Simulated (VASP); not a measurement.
# ZrS (Fm-3m) in VASP: notebook

ZrS is run at these levels: PBEsol; tasks: relaxation of cell and atoms, single point.

Program: VASP 6.6.1. These are calculated values, not measurements. Logs are shortened: lines on timing, memory, paths and dates and some standing lists are left out, and cuts for length are marked.

### Step 1. The cell of the first run

Symmetry: Fm-3m, No. 225, cubic system. The conventional cell has a = 5.250 Å, b = 5.250 Å, c = 5.250 Å, α = 90.00°, β = 90.00°, γ = 90.00°. Zr (site symmetry m-3m) has 6 S at 2.62 Å within 3.5 Å. S (site symmetry m-3m) has 6 Zr at 2.62 Å within 3.5 Å.

### Step 2. Relaxation of cell and atoms, PBEsol

INCAR reads:

```
SYSTEM = ZrS
PREC = Accurate ; ENCUT = 600
EDIFF = 1E-6 ; ISMEAR = 0
SIGMA = 0.1 ; LREAL = .False.
LASPH = .True. ; NELM = 80
ALGO = Normal ; ISIF = 3
LWAVE = .False. ; LCHARG = .False.
GGA = PS ; IBRION = 2
NSW = 80 ; EDIFFG = -0.01
```

KPOINTS reads:

```
Automatic mesh
0
Gamma
  4 4 4
  0 0 0
```

POSCAR reads:

```
ZrS
1.0
    0.0000000000      2.6250000000      2.6250000000
    2.6250000000      0.0000000000      2.6250000000
    2.6250000000      2.6250000000      0.0000000000
Zr S
1 1
Direct
    0.0000000000      0.0000000000      0.0000000000
    0.5000000000      0.5000000000      0.5000000000
```

Potentials or basis: VASP PAW PBE potentials, release 64 (Zr_sv, S).

Launch:

```
$ cat potpaw_PBE.64/Zr_sv/POTCAR potpaw_PBE.64/S/POTCAR > POTCAR
$ mpirun -np 1 vasp_std > vasp.out
```

OUTCAR:

```text
SYSTEM = ZrS
   PREC = Accurate
   ENCUT = 600
   EDIFF = 1E-6
   ISMEAR = 0
   LREAL = .False.
   LASPH = .True.
   NELM = 80
   ISIF = 3
   GGA = PS
   IBRION = 2
   NSW = 80
   EDIFFG = -0.01

 ion  position               nearest neighbor table
   1  0.000  0.000  0.000-   2 2.62   2 2.62   2 2.62   2 2.62   2 2.62   2 2.62
   2  0.500  0.500  0.500-   1 2.62   1 2.62   1 2.62   1 2.62   1 2.62   1 2.62

  LATTYP: Found a face centered cubic cell.
 ALAT       =     5.2500000000

  Lattice vectors:

 A1 = (   0.0000000000,   2.6250000000,   2.6250000000)
 A2 = (   2.6250000000,   0.0000000000,   2.6250000000)
 A3 = (   2.6250000000,   2.6250000000,   0.0000000000)

Analysis of symmetry for initial positions (statically):
=====================================================================
 Subroutine PRICEL returns:
 Original cell was already a primitive cell.

 Routine SETGRP: Setting up the symmetry group for a
 face centered cubic supercell.

 Subroutine GETGRP returns: Found 48 space group operations
 (whereof 48 operations were pure point group operations)
 out of a pool of 48 trial point group operations.

The static configuration has the point symmetry O_h .

Analysis of symmetry for dynamics (positions and initial velocities):
=====================================================================
 Subroutine PRICEL returns:
 Original cell was already a primitive cell.

 Routine SETGRP: Setting up the symmetry group for a
 face centered cubic supercell.

 Subroutine GETGRP returns: Found 48 space group operations
 (whereof 48 operations were pure point group operations)
 out of a pool of 48 trial point group operations.

The dynamic configuration has the point symmetry O_h .

 Subroutine INISYM returns: Found 48 space group operations
 (whereof 48 operations are pure point group operations),
 and found     1 'primitive' translations

----------------------------------------------------------------------------------------

                                     Primitive cell

  volume of cell :      36.1758

  direct lattice vectors                    reciprocal lattice vectors
     0.000000000  2.625000000  2.625000000    -0.190476190  0.190476190  0.190476190
     2.625000000  0.000000000  2.625000000     0.190476190 -0.190476190  0.190476190
     2.625000000  2.625000000  0.000000000     0.190476190  0.190476190 -0.190476190

  length of vectors
     3.712310601  3.712310601  3.712310601     0.329914440  0.329914440  0.329914440

  position of ions in fractional coordinates (direct lattice)
     0.000000000  0.000000000  0.000000000
     0.500000000  0.500000000  0.500000000

  ion indices of the primitive-cell ions
   primitive index   ion index
                 1           1
                 2           2

----------------------------------------------------------------------------------------

 KPOINTS: Automatic mesh

Automatic generation of k-mesh.
 Grid dimensions read from file:
 generate k-points for:    4    4    4

 Generating k-lattice:

  Cartesian coordinates                     Fractional coordinates (reciprocal lattice)
    -0.047619048  0.047619048  0.047619048     0.250000000  0.000000000  0.000000000
     0.047619048 -0.047619048  0.047619048     0.000000000  0.250000000  0.000000000
     0.047619048  0.047619048 -0.047619048     0.000000000  0.000000000  0.250000000

  Length of vectors
     0.082478610  0.082478610  0.082478610

  Shift w.r.t. Gamma in fractional coordinates (k-lattice)
     0.000000000  0.000000000  0.000000000

 Subroutine IBZKPT returns following result:
 ===========================================

 Found      8 irreducible k-points:

 Following reciprocal coordinates:
            Coordinates               Weight
  0.000000  0.000000  0.000000      1.000000
  0.250000  0.000000  0.000000      8.000000
  0.500000  0.000000  0.000000      4.000000
  0.250000  0.250000  0.000000      6.000000
  0.500000  0.250000  0.000000     24.000000
 -0.250000  0.250000  0.000000     12.000000
  0.500000  0.500000  0.000000      3.000000
 -0.250000  0.500000  0.250000      6.000000
   k-points           NKPTS =      8   k-points in BZ     NKDIM =      8   number of bands    NBANDS=     13
   number of dos      NEDOS =    301   number of ions     NIONS =      2
   total plane-waves  NPLWV =  27000
   dimension x,y,z NGX =    30 NGY =   30 NGZ =   30
   dimension x,y,z NGXF=    60 NGYF=   60 NGZF=   60
   ions per type =               1   1
   NGX,Y,Z   is equivalent  to a cutoff of  13.43, 13.43, 13.43 a.u.
   NGXF,Y,Z  is equivalent  to a cutoff of  26.87, 26.87, 26.87 a.u.
 SYSTEM =  ZrS
   PREC   = accura    normal or accurate (medium, high low for compatibility)
   ISTART =      0    job   : 0-new  1-cont  2-samecut
   ICHARG =      2    charge: 1-file 2-atom 10-const
   ISPIN  =      1    spin polarized calculation?
   LNONCOLLINEAR =      F non collinear calculations
   LSORBIT =      F    spin-orbit coupling
   LASPH  =      T    aspherical Exc in radial PAW
   ENCUT  =  600.0 eV  44.10 Ry    6.64 a.u.   7.41  7.41  7.41*2*pi/ulx,y,z
   NELM   =     80;   NELMIN=  2; NELMDL= -5     # of ELM steps
   EDIFF  = 0.1E-05   stopping-criterion for ELM
   LREAL  =      F    real-space projection
   EDIFFG = -.1E-01   stopping-criterion for IOM
   NSW    =     80    number of steps for IOM
   IBRION =      2    ionic relax: 0-MD 1-quasi-New 2-CG
   NFREE  =      1    steps in history (QN), initial steepest desc. (CG)
   ISIF   =      3    stress and relaxation
   ISYM   =      2    0-nonsym 1-usesym 2-fastsym
   POTIM  = 0.5000    time-step for ionic-motion
   TEBEG  =    0.0;   TEEND  =   0.0 temperature during run
   PSTRESS=    0.0 pullay stress
   NELECT =      18.0000    total number of electrons
   NUPDOWN=      -1.0000    fix difference up-down
   EMIN   =  10.00;   EMAX   =-10.00  energy-range for DOS
   EFERMI =   0.00;   METHOD = LEGACY
   ISMEAR =     0;   SIGMA  =   0.10  broadening in eV -4-tet -1-fermi 0-gaus
   EFERMI_NEDOS =   21; number of points for ismear=-14 and -15
   IALGO  =     38    algorithm
   IMIX   =      4    mixing-type and parameters
     AMIX     =   0.40;   BMIX     =  1.00
     AMIX_MAG =   1.60;   BMIX_MAG =  1.00
  volume/ion in A,a.u.               =      18.09       122.06
  Fermi-wavevector in a.u.,A,eV,Ry     =   1.297258  2.451462 22.896950  1.682878
  Thomas-Fermi vector in A             =   2.428662
   LORBIT       =      0    0 simple, 1 ext, 2 COOP (PROOUT), +10 PAW based schemes
   GGA     = PS    functional components
   LHFCALC =     F    Hartree Fock is set to
   AEXX    =    0.0000 exact exchange contribution
   IVDW    =     0    specifies the selected vdW correction
   LEPSILON=     F    determine dielectric tensor
   LRPA    =     F    only Hartree local field effects (RPA)
 conjugate gradient relaxation of ions
 non-spin polarized calculation
 Gauss-broadening in eV      SIGMA  =   0.10
  energy-cutoff  :      600.00
  volume of cell :       36.18
 maximum number of plane-waves:      1243
 NGX is ok and might be reduce to    30
   NGX = 15   NGY = 15   NGZ = 15

--------------------------------------- Ionic step        1  -------------------------------------------

 number of electron      17.9999999 magnetization

 Free energy of the ion-electron system (eV)
  ---------------------------------------------------
  ext. energy  EPLUGINS =         0.00000000
  ---------------------------------------------------
  free energy    TOTEN  =       -16.50520402 eV

  energy without entropy =      -16.49489343  energy(sigma->0) =      -16.50004872

------------------------ aborting loop because EDIFF is reached ----------------------------------------

  FORCE on cell =-STRESS in cart. coord.  units (eV):
  Direction    XX          YY          ZZ          XY          YZ          ZX
  --------------------------------------------------------------------------------------
  -------------------------------------------------------------------------------------
  Total       -1.4976535     -1.4976535     -1.4976535      0.0000000      0.0000000     -0.0000000
  in kB      -66.3290852    -66.3290852    -66.3290852      0.0000000      0.0000000     -0.0000000
  external PRESSURE =     -66.3290852 kB  Pullay stress =       0.0000000 kB

 VOLUME and BASIS-vectors are now :
 -----------------------------------------------------------------------------
  energy-cutoff  :      600.00
  volume of cell :       36.18
      direct lattice vectors                 reciprocal lattice vectors
     0.000000000  2.625000000  2.625000000    -0.190476190  0.190476190  0.190476190
     2.625000000  0.000000000  2.625000000     0.190476190 -0.190476190  0.190476190
     2.625000000  2.625000000  0.000000000     0.190476190  0.190476190 -0.190476190
[... 73 lines left out ...]
 POSITION                                       TOTAL-FORCE (eV/Angst)
 -----------------------------------------------------------------------------------
      0.00000      0.00000      0.00000         0.000000     -0.000000      0.000000
      2.58210      2.58210      2.58210        -0.000000      0.000000     -0.000000
 -----------------------------------------------------------------------------------
    total drift:                               -0.000000      0.000000      0.000000

  FREE ENERGIE OF THE ION-ELECTRON SYSTEM (eV)
  ---------------------------------------------------
  free  energy   TOTEN  =       -16.5435163120 eV

  energy  without entropy=      -16.5346785260  energy(sigma->0) =      -16.53909742

--------------------------------------- Ionic step        4  -------------------------------------------

 number of electron      18.0000000 magnetization

 Free energy of the ion-electron system (eV)
  ---------------------------------------------------
  ext. energy  EPLUGINS =         0.00000000
  ---------------------------------------------------
  free energy    TOTEN  =       -16.54352137 eV

  energy without entropy =      -16.53470816  energy(sigma->0) =      -16.53911477

 E-fermi :  11.0920     XC(G=0): -11.7045

 val. band max:       10.9712329982   @ k =   0.2500   0.0000   0.0000
 cond. band min:      11.1021973611   @ k =   0.2500   0.2500   0.0000
 fundamental gap:      0.1309643629
 Fermi energy:        11.0919998096

 k-point     1 :       0.0000    0.0000    0.0000
  band No.  band energies     occupation
      1     -38.4654      2.00000
      2     -16.4710      2.00000
      3     -16.4710      2.00000
      4     -16.4710      2.00000
      5      -4.8551      2.00000
      6       7.6709      2.00000
      7       7.6709      2.00000
      8       7.6709      2.00000
      9       9.7846      2.00000
     10       9.7846      2.00000
     11       9.7846      2.00000
     12      10.5171      2.00000
     13      10.5171      2.00000

 k-point     2 :       0.2500    0.0000    0.0000
  band No.  band energies     occupation
      1     -38.4483      2.00000
      2     -16.6951      2.00000
      3     -16.4897      2.00000
      4     -16.4897      2.00000
      5      -4.0716      2.00000
      6       4.8719      2.00000
      7       5.9508      2.00000
      8       5.9508      2.00000
      9      10.7369      2.00000
     10      10.9712      1.91235
     11      10.9712      1.91235
[... 118 lines left out ...]
 POSITION                                       TOTAL-FORCE (eV/Angst)
 -----------------------------------------------------------------------------------
      2.58124     -0.00000      2.58124        -0.000000      0.000000      0.000000
      2.58124      2.58124      2.58124         0.000000     -0.000000     -0.000000
 -----------------------------------------------------------------------------------
    total drift:                               -0.000000      0.000000      0.000000

  FREE ENERGIE OF THE ION-ELECTRON SYSTEM (eV)
  ---------------------------------------------------
  free  energy   TOTEN  =       -16.5435213728 eV

  energy  without entropy=      -16.5347081614  energy(sigma->0) =      -16.53911477

 reached required accuracy - stopping structural energy minimisation
```

It took 22 s on 1 thread of AMD EPYC 7R43 (Zen 3), shared host; peak memory 0.13 GiB.

Results:

| Property | Result |
| --- | --- |
| Free energy | -16.5435 eV |
| Relaxed volume | 17.20 Å³/atom |
| Relaxed cell | a = 3.650 Å, b = 3.650 Å, c = 3.650 Å, α = 60.00°, β = 60.00°, γ = 60.00° |
| Space group after relaxing (to 0.05 Å) | Fm-3m (No. 225) |
| Energy gained by relaxing | 19.2 meV/atom |
| Ionic steps | 4 |
| Pressure after relaxing | 0.0 GPa |

Step by step:
```csv
step,energy change (eV),largest force (eV/Å),pressure (GPa),volume (Å³)
1,0.0000,0.0000,-6.63,36.18
2,0.0224,0.0000,10.20,32.40
3,-0.0383,0.0000,-0.10,34.43
4,-0.0383,0.0000,0.05,34.40
```

Final structure:
```
CELL_PARAMETERS angstrom
0.00000 2.58124 2.58124
2.58124 0.00000 2.58124
2.58124 2.58124 0.00000
ATOMIC_POSITIONS crystal
Zr 0.00000 0.00000 0.00000
S 0.50000 0.50000 0.50000
```

Caveat: the k points lie up to 0.53 Å⁻¹ apart in the final cell; the bands computed are all filled at some k points, so no gap is given; the PAW data sets were made with another functional, which shifts forces and pressure a little.

[end of part 1 of 4]

Follow-up:

The output of one of the VASP runs behind these results (ZrS, PBEsol, 4×4×4 mesh) holds a warning:

```
Your highest band is occupied at some k-points! Unless you are
performing a calculation for an insulator or semiconductor, without
unoccupied bands, you have included TOO FEW BANDS!! Please increase
the parameter NBANDS in file INCAR to ensure that the highest band
is unoccupied at all k-points. It is always recommended to include
a few unoccupied bands to accelerate the convergence of
molecular-dynamics runs (even for insulators or semiconductors),
since the presence of unoccupied bands improves wavefunction
prediction and helps to suppress 'band-crossings'.
```

With 13 bands the highest one wasn't always empty. A run without an empty band can't tell whether further states should be occupied, and if they should, its results are off.

So the calculation was run again with this line in the INCAR, and nothing else changed:

```
NBANDS = 19
```

The warning no longer appears.

|  | first run | second run |
| --- | --- | --- |
| energy per atom, σ → 0 (eV) | -8.2696 | -8.2696 |
| relaxed volume per atom (Å³) | 17.20 | 17.20 |
| relaxed length of the first cell vector (Å) | 3.650 | 3.650 |

Here the values hardly move, which could only be known by checking.

Both runs used VASP 6.6.1, the later one in a build with local bug fixes. The second took 16 s on one core of an Intel Xeon 6975P-C, on a shared host.
